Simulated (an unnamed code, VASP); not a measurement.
# Cross-check of HfO2 between VASP and the unnamed code, part 3 of 3

Aim: how closely do two programs agree when they are given the same cell, functional and k mesh? The cell is taken from a series of runs on this material, whose earlier steps may have relaxed, scaled, displaced or heated it; both programs get it as it stands.

VASP 6.6.1 and the unnamed code.

So far: The starting structure; the unnamed code: zone-centre phonons, PBE, pair 1; VASP: zone-centre phonons, PBE, pair 1; Side by side.

**5. VASP: zone-centre phonons, PBE, pair 2**

Level of this step: PBE; plane waves and PAW (Hf_pv, O) (VASP).

Second derivatives magnify differences that forces hide, and they need a tight electronic threshold.

Input file INCAR:

```
SYSTEM = HfO2
PREC = Accurate
ENCUT = 600
EDIFF = 1E-08
NELM = 120
ISMEAR = 0
SIGMA = 0.01
LREAL = .FALSE.
ALGO = Normal
GGA = PE
NBANDS = 17
LASPH = .TRUE.
LORBIT = 11
LWAVE = .FALSE.
LCHARG = .FALSE.
ISIF = 2
LDIPOL = .TRUE.
IDIPOL = 3
DIPOL = 0.5 0.5 0.353
LVHAR = .TRUE.
IBRION = 8
GGA_COMPAT = .FALSE.
EFERMI = MIDGAP
NELMDL = -8
KPAR = 2
```

Input file POSCAR:

```
HfO2
1.0
    3.2849071112      0.0000000000      0.0000000000
   -1.6424535556      2.8166465420      0.0000000000
    0.0000000000      0.0000000000     28.3080000000
Hf O
1 2
Direct
    0.0000000000      0.0000000000      0.3532570298
    0.3337632396      0.6675264792      0.3872581799
    0.6662367604      0.3324735208      0.3192558797
```

Input file KPOINTS:

```
Automatic mesh
0
Gamma
9 9 1
0 0 0
```

PAW data sets: Hf_pv and O (PBE family, release 64).

Run with:

```sh
$ mpirun -np 2 vasp_std
```

Numbers of over 12 decimals in the logs are rounded to 6 here.

Log:

```text
[... set-up lines as in an earlier step ...]
 entering main loop
       N       E                     dE             d eps       ncg     rms          rms(c)
DAV:   1     0.151184393397E+03    0.15118E+03   -0.10626E+04  1058   0.106E+03
DAV:   2    -0.126524079224E+02   -0.16384E+03   -0.15866E+03  1207   0.219E+02
DAV:   3    -0.350819848132E+02   -0.22430E+02   -0.22367E+02   989   0.845E+01
DAV:   4    -0.354687805601E+02   -0.38680E+00   -0.38571E+00  1298   0.126E+01
[...]
DAV:  27    -0.298305105190E+02   -0.18251E-06   -0.10110E-09   796   0.116E-04    0.406E-05
DAV:  28    -0.298305105452E+02   -0.26211E-07    0.39608E-11   865   0.516E-05    0.146E-05
DAV:  29    -0.298305105543E+02   -0.90622E-08    0.16456E-10   812   0.323E-05
   1 F= -.29830511E+02 E0= -.29830511E+02  d E =0.000000E+00
 Linear response reoptimize wavefunctions to high precision
DAV:   1    -0.298305105583E+02   -0.40557E-08    0.20594E-10   889   0.193E-05
DAV:   2    -0.298305105583E+02    0.50932E-10    0.20186E-10   828   0.385E-06
 Linear response DOF=           6
 Linear response progress:
[...]
RMM:  15    -0.363813089799E+00    0.12515E-07   -0.60463E-08  1640   0.191E-04    0.556E-06
RMM:  16    -0.363813091295E+00   -0.14953E-08   -0.12134E-07  1669   0.193E-04    0.641E-06
RMM:  17    -0.363813087692E+00    0.36025E-08   -0.46634E-08  1656   0.189E-04    0.207E-06
 first order change of Fermi-energy   0.88645E+00
 force on displaced ion       2 direction 2 :   0.000  -8.944  -0.202
 Linear response progress:
  Degree of freedom:   6/  6
       N       E                     dE             d eps       ncg     rms          rms(c)
RMM:   1    -0.398505429922E+00   -0.39851E+00    0.26725E-01  2054   0.389E+00
RMM:   2    -0.383593450278E+00    0.14912E-01   -0.10354E-02  1496   0.702E-01    0.713E-01
RMM:   3    -0.384172502868E+00   -0.57905E-03   -0.39499E-03  1448   0.325E-01    0.443E-01
RMM:   4    -0.385282396265E+00   -0.11099E-02   -0.16896E-03  1514   0.231E-01    0.119E-01
[...]
RMM:  24    -0.385100322937E+00   -0.18242E-07    0.65868E-08  1611   0.184E-04    0.102E-06
RMM:  25    -0.385100334082E+00   -0.11145E-07    0.86393E-08  1663   0.183E-04    0.796E-07
RMM:  26    -0.385100340755E+00   -0.66731E-08    0.91679E-08  1622   0.183E-04    0.300E-07
 first order change of Fermi-energy  -0.28402E+01
 force on displaced ion       2 direction 3 :  -0.000  -0.197 -13.531
 Linear response finished
```

Parts of OUTCAR (step 5):

```text
  Total       -1.7522645     -1.0363385     -0.4762928      0.0000000     -0.0072318      0.0000000
  in kB      -10.7187861     -6.3393917     -2.9135332      0.0000000     -0.0442374      0.0000000
  external PRESSURE =      -6.6572370 kB  Pullay stress =       0.0000000 kB

 POSITION                                       TOTAL-FORCE (eV/Angst)
 -----------------------------------------------------------------------------------
      0.00000      0.00000     10.00000         0.000000      0.000000      0.000000
      0.00000      1.88019     10.96250        -0.000000     -0.003680     -0.202566
      1.64245      0.93646      9.03750         0.000000      0.003680      0.202566
 -----------------------------------------------------------------------------------
    total drift:                               -0.000000      0.000001      0.000026

[... 2 further parts left out ...]
```

**6. The unnamed code: zone-centre phonons, PBE, pair 2**

The same cell, functional and mesh now go to the unnamed code, which takes its cutoff from its data sets.

The cell is taken from a series of runs on this material, whose earlier steps may have relaxed, scaled, displaced or heated it; both programs get it as it stands.

Input file input.yaml:

```yaml
crystal:
  lattice:
    - [3.2849071112, 0.0, 0.0]
    - [-1.6424535556, 2.816646542, 0.0]
    - [0.0, 0.0, 28.308]
  atoms:
    - { symbol: Hf, position: [0.0, 0.0, 0.3532570298] }
    - { symbol: O, position: [0.3337632396, 0.6675264792, 0.3872581799] }
    - { symbol: O, position: [0.6662367604, 0.3324735208, 0.3192558797] }
  periodic: [true, true, false]
kpoints:
  mp_grid: { grid: [9, 9, 1] }
hamiltonian:
  xc: pbe
  pseudopotentials: { kind: paw, paw: { folder: soft_1 } }
scf:
  occupations: { method: fixed }
output:
  eigenvalues: true
phonons:
  method: dfpt
```

Run with:

```sh
$ dft run input.yaml --threads 4 --pin off --max-ram 16384MiB --backend cpu --events-out ev --progress --plain --runs-dir out
```

Log:

```text
[...]
Crystal: 3 atoms, lattice volume = 261.918 Å³
Basis set: ecut = 420 eV, 5227 PW (Γ), exchange–correlation on 48×48×384 points (8 copies of the dense FFT grid, shifted against one another)
Bands: 23, of which v1, the nominal top of the filled ones, is band 19 counted from 1 (18 counted from 0)
Symmetry: 4 space group operations
[...]
k-point 2: bands = [... 15 lower, -10.5630, -9.2799, -8.5596, -7.8999, -2.7951, -1.8210, -1.5835, -0.1779]
  k-point 24: bands = [... 15 lower, -10.2445, -9.1483, -9.0850, -7.9206, -2.4126, -1.9500, -1.3079, 1.0641]
[...]
ASR residual: 8.903e-5 → 0.000e0 eV/Å²; symmetrization residual: 3.906e-6 eV/Å²
[...]
ASR residual per site (eV/Å²): 8.02e-5 8.58e-5 8.90e-5
  Γ frequencies (cm⁻¹): 0.00 0.00 0.00 242.97 254.20 498.27 505.25 517.04 533.25
[...]
[key lines of the parts left out:]
SCF converged after 11 iterations
Free energy (F): -16861.837547 eV
Fermi energy:    -7.798966 eV
```

It took 52 s on 4 threads of Arm Neoverse V1, shared host; peak memory 0.95 GiB.

**7. Differences**

What differs besides the data sets and the points named for the pairs above, as far as they apply: the data sets hold 38 valence electrons in the unnamed code (on its PAW soft_1 files) and 22 in VASP. Total energies have different zeros and are not compared.

Both answers:

```
                              quantity  unnamed  VASP  difference
frequency 1 of the sorted lists (cm⁻¹)     0.0  -43.0       +43.0
```

That frequency is where the two lists differ most. Here are all the zone-centre modes by rising frequency (cm⁻¹; imaginary ones negative). Three are rigid translations and should lie at zero:

| program | modes |
| --- | --- |
| unnamed code | 0.0, 0.0, 0.0, 243.0, 254.2, 498.3, 505.2, 517.0, 533.2 |
| VASP | -43.0, -0.1, -0.1, 238.8, 250.6, 475.3, 493.5, 500.5, 533.8 |

Not compared: the zone-centre modes one by one (VASP has an acoustic mode far from zero). Where the cell holds vacuum, a pressure given here is an average over it and none of the material.

**8. VASP: zone-centre phonons, PBE, pair 3**

Second derivatives magnify differences that forces hide, and they need a tight electronic threshold.

INCAR is that of step 5.

Input file POSCAR:

```
HfO2
1.0
    3.2523832784      0.0000000000      0.0000000000
   -1.6261916392      2.8448130074      0.0000000000
    0.0000000000      0.0000000000     28.3080000000
Hf O
1 2
Direct
    0.0000000000      0.0000000000      0.3532570298
    0.3329206701      0.6658413403      0.3872580199
    0.6670793299      0.3341586597      0.3192560397
```

KPOINTS is that of step 5.

Run with:

```sh
$ mpirun -np 2 vasp_std
```

Log:

```text
[... set-up lines as in an earlier step ...]
 entering main loop
       N       E                     dE             d eps       ncg     rms          rms(c)
DAV:   1     0.155673041972E+03    0.15567E+03   -0.10708E+04  1050   0.107E+03
DAV:   2    -0.114214014715E+02   -0.16709E+03   -0.15978E+03  1186   0.221E+02
DAV:   3    -0.350731018599E+02   -0.23652E+02   -0.23584E+02  1026   0.869E+01
DAV:   4    -0.354686919584E+02   -0.39559E+00   -0.39461E+00  1273   0.130E+01
[...]
DAV:  27    -0.298305124857E+02   -0.18152E-06   -0.10117E-09   795   0.116E-04    0.350E-05
DAV:  28    -0.298305125112E+02   -0.25542E-07    0.46268E-11   857   0.509E-05    0.162E-05
DAV:  29    -0.298305125198E+02   -0.86177E-08    0.18833E-10   836   0.319E-05
   1 F= -.29830513E+02 E0= -.29830513E+02  d E =0.000000E+00
 Linear response reoptimize wavefunctions to high precision
DAV:   1    -0.298305125242E+02   -0.44063E-08    0.21669E-10   872   0.196E-05
DAV:   2    -0.298305125243E+02   -0.11096E-09    0.21643E-10   836   0.381E-06
[...]
RMM:  13    -0.363859896592E+00   -0.67871E-07   -0.15623E-07  1633   0.128E-04    0.133E-05
RMM:  14    -0.363859906744E+00   -0.10152E-07    0.48969E-08  1561   0.122E-04    0.130E-05
RMM:  15    -0.363859902640E+00    0.41042E-08    0.67322E-08  1604   0.121E-04    0.181E-06
 first order change of Fermi-energy  -0.38955E+00
 force on displaced ion       2 direction 2 :   0.000  -8.595   0.172
 Linear response progress:
  Degree of freedom:   6/  6
       N       E                     dE             d eps       ncg     rms          rms(c)
RMM:   1    -0.398354567652E+00   -0.39835E+00    0.26845E-01  2056   0.389E+00
RMM:   2    -0.383595376460E+00    0.14759E-01   -0.10351E-02  1499   0.702E-01    0.713E-01
RMM:   3    -0.384173615490E+00   -0.57824E-03   -0.39495E-03  1453   0.325E-01    0.443E-01
RMM:   4    -0.385283240635E+00   -0.11096E-02   -0.16872E-03  1512   0.231E-01    0.120E-01
[...]
RMM:  24    -0.385100861312E+00   -0.19992E-07   -0.50897E-08  1547   0.125E-04    0.850E-07
RMM:  25    -0.385100875454E+00   -0.14142E-07   -0.47221E-08  1572   0.124E-04    0.851E-07
RMM:  26    -0.385100879697E+00   -0.42429E-08   -0.64167E-08  1468   0.124E-04    0.323E-07
 first order change of Fermi-energy  -0.28543E+01
 force on displaced ion       2 direction 3 :   0.000   0.213 -13.530
 Linear response finished
```

Hardware: 2 MPI ranks of Intel Xeon 6975P-C (Granite Rapids), shared host.

From OUTCAR (step 8):

```text
  Total       -1.0326047     -1.7557310     -0.4761964      0.0000000      0.0089157      0.0000000
  in kB       -6.3165515    -10.7399913     -2.9129437      0.0000000      0.0545381      0.0000000
  external PRESSURE =      -6.6564955 kB  Pullay stress =       0.0000000 kB

 POSITION                                       TOTAL-FORCE (eV/Angst)
 -----------------------------------------------------------------------------------
      0.00000      0.00000     10.00000         0.000000      0.000000      0.000000
     -0.00000      1.89419     10.96250        -0.000000      0.004600     -0.202512
      1.62619      0.95062      9.03750         0.000000     -0.004600      0.202512
 -----------------------------------------------------------------------------------
    total drift:                               -0.000000     -0.000001      0.000026

[... 1 part as in an earlier step ...]

[... 1 further part left out ...]
```

**9. The unnamed code: zone-centre phonons, PBE, pair 3**

The same cell, functional and mesh now go to the unnamed code, which takes its cutoff from its data sets.

The cell is taken from a series of runs on this material, whose earlier steps may have relaxed, scaled, displaced or heated it; both programs get it as it stands.

input.yaml, the sections that differ from step 6:

```yaml
crystal:
  lattice:
    - [3.2523832784, 0.0, 0.0]
    - [-1.6261916392, 2.8448130074, 0.0]
    - [0.0, 0.0, 28.308]
  atoms:
    - { symbol: Hf, position: [0.0, 0.0, 0.3532570298] }
    - { symbol: O, position: [0.3329206701, 0.6658413403, 0.3872580199] }
    - { symbol: O, position: [0.6670793299, 0.3341586597, 0.3192560397] }
  periodic: [true, true, false]
# kpoints, hamiltonian, scf, output, phonons: as in step 6
```

Run with:

```sh
$ dft run input.yaml --threads 4 --pin off --max-ram 16384MiB --backend cpu --events-out ev --progress --plain --runs-dir out
```

Log:

```text
[...]
Crystal: 3 atoms, lattice volume = 261.918 Å³
Basis set: ecut = 420 eV, 5219 PW (Γ), exchange–correlation on 48×48×384 points (8 copies of the dense FFT grid, shifted against one another)
Bands: 23, of which v1, the nominal top of the filled ones, is band 19 counted from 1 (18 counted from 0)
Symmetry: 4 space group operations
[...]
k-point 2: bands = [... 15 lower, -10.5780, -9.2981, -8.4961, -7.9190, -2.7880, -1.7813, -1.6153, -0.2193]
  k-point 24: bands = [... 15 lower, -10.2354, -9.2240, -9.0345, -7.9235, -2.4291, -2.0089, -1.1356, 1.1766]
[...]
ASR residual: 9.663e-5 → 0.000e0 eV/Å²; symmetrization residual: 4.357e-6 eV/Å²
[...]
ASR residual per site (eV/Å²): 6.10e-5 9.47e-5 9.66e-5
  Γ frequencies (cm⁻¹): 0.00 0.00 0.00 242.92 254.27 498.30 505.27 517.04 533.21
[...]
[key lines of the parts left out:]
SCF converged after 12 iterations
Free energy (F): -16861.837541 eV
Fermi energy:    -7.800574 eV
```

Wall time 51 s (4 threads of Arm Neoverse V1, shared host); peak memory 0.95 GiB.

**10. Differences**

What differs besides the data sets and the points named for the pairs above, as far as they apply: the data sets hold 38 valence electrons in the unnamed code (on its PAW soft_1 files) and 22 in VASP. Total energies have different zeros and are not compared.

Both answers:

```
                              quantity  unnamed  VASP  difference
frequency 1 of the sorted lists (cm⁻¹)     0.0  -43.0       +43.0
```

That frequency is where the two lists differ most. Here are all the zone-centre modes by rising frequency (cm⁻¹; imaginary ones negative). Three are rigid translations and should lie at zero:

| program | modes |
| --- | --- |
| unnamed code | 0.0, 0.0, 0.0, 242.9, 254.3, 498.3, 505.3, 517.0, 533.2 |
| VASP | -43.0, -0.3, 0.0, 239.0, 250.4, 475.2, 493.5, 500.5, 533.7 |

Not compared: the zone-centre modes one by one (VASP has an acoustic mode far from zero). Where the cell holds vacuum, a pressure given here is an average over it and none of the material.

**11. Outcome**

```
difference in frequency 1 of the sorted lists (zone-centre phonons, PBE, pair 1) : 43 cm⁻¹
difference in frequency 1 of the sorted lists (zone-centre phonons, PBE, pair 2) : 43 cm⁻¹
difference in frequency 1 of the sorted lists (zone-centre phonons, PBE, pair 3) : 43 cm⁻¹
```

What this shows: The difference in frequency 1 of the sorted lists is 43 cm⁻¹ (zone-centre phonons, PBE, pair 1). The data sets hold unlike numbers of valence electrons (38 in the unnamed code and 22 in VASP), so part of the differences may come from the potentials. What causes the difference of the zone-centre phonons, PBE, pair 1 pair stays open here. What causes the difference of the zone-centre phonons, PBE, pair 2 pair stays open here. What causes the difference of the zone-centre phonons, PBE, pair 3 pair stays open here. How closely two codes agree says nothing of how well the functional describes the real material.

**A fault in the set-up: the dipole correction in a response run**

The input of VASP's phonon run in step 5 combines linear response (IBRION = 8) with the dipole correction (LDIPOL). VASP doesn't warn of that, but in this version the combination can spoil the modes that move atoms along the normal. The modes show it: a free slab can be moved in any direction at no cost, so three of them must be zero, yet only two lie within 10 cm⁻¹ of zero.

The rerun leaves the dipole correction out. Changes to INCAR:

```diff
-LDIPOL = .TRUE.
-IDIPOL = 3
-DIPOL = 0.5 0.5 0.353
-LVHAR = .TRUE.
-KPAR = 2
+KPAR = 4
```

KPAR shares the k points among the ranks. The runs of the test:

| run | LDIPOL |
| --- | --- |
| first run | on |
| rerun | off |
| finite displacements | on |

The modes in cm⁻¹, with imaginary ones negative and each column sorted, so that a row need not be the same vibration throughout:

| no. | first run | rerun | finite displacements | unnamed code, unchanged |
| --- | --- | --- | --- | --- |
| 1 | -43.0 | -0.2 | -0.1 | 0.0 |
| 2 | -0.1 | -0.2 | -0.1 | 0.0 |
| 3 | -0.1 | 0.0 | 0.0 | 0.0 |
| 4 | 238.8 | 238.8 | 239.0 | 243.0 |
| 5 | 250.6 | 250.7 | 250.7 | 254.2 |
| 6 | 475.3 | 493.5 | 493.6 | 498.3 |
| 7 | 493.5 | 500.5 | 500.9 | 505.2 |
| 8 | 500.5 | 512.0 | 518.2 | 517.0 |
| 9 | 533.8 | 532.5 | 532.2 | 533.2 |

Finite displacements (IBRION = 6) are an independent check, and do work with the dipole correction. Row by row, the rerun and that check differ by at most 6.2 cm⁻¹. The first run was on 2 MPI ranks of Intel Xeon 6975P-C (Granite Rapids), shared host. The new runs used another build of VASP 6.6.1, on 4 MPI ranks of AMD EPYC (Zen 4) in a virtual machine, shared host.

Other runs of this study shared this setting, and were rerun too (modes are numbered from the lowest):

| run | quantity | first | rerun |
| --- | --- | --- | --- |
| PBE phonon run, first cell vector 3.252 Å | mode 1 (cm⁻¹) | -42.7 | -0.4 |
|  | mode 6 (cm⁻¹) | 480.6 | 500.5 |
| PBE phonon run, first cell vector 3.252 Å (step 8) | mode 1 (cm⁻¹) | -43.0 | -0.3 |
|  | mode 6 (cm⁻¹) | 475.2 | 493.5 |

Row by row, the first run and the rerun differ most at no. 1 (-43.0 against -0.2 cm⁻¹), no. 6 (475.3 against 493.5 cm⁻¹) and no. 8 (500.5 against 512.0 cm⁻¹). Row by row, the rerun and the unnamed code differ by at most 5.1 cm⁻¹. These values supersede the first ones. Other numbers and conclusions above still rest on the first settings, and may be off too.

[Lines on the potential files, build, host, timing and source positions are cut from VASP's logs without a mark.]

[Logs are printed without paths, hosts, clocks, repeated set-up lines and the standing remarks that a program may print on its own settings, such as how far it seeks lower states.]

[Hosts, paths, dates, database ids (printed as entryN), source tags and the programs' standing remarks are cut or masked in the printed files.]

[VASP runs that did not converge can be left out without a line of their own.]
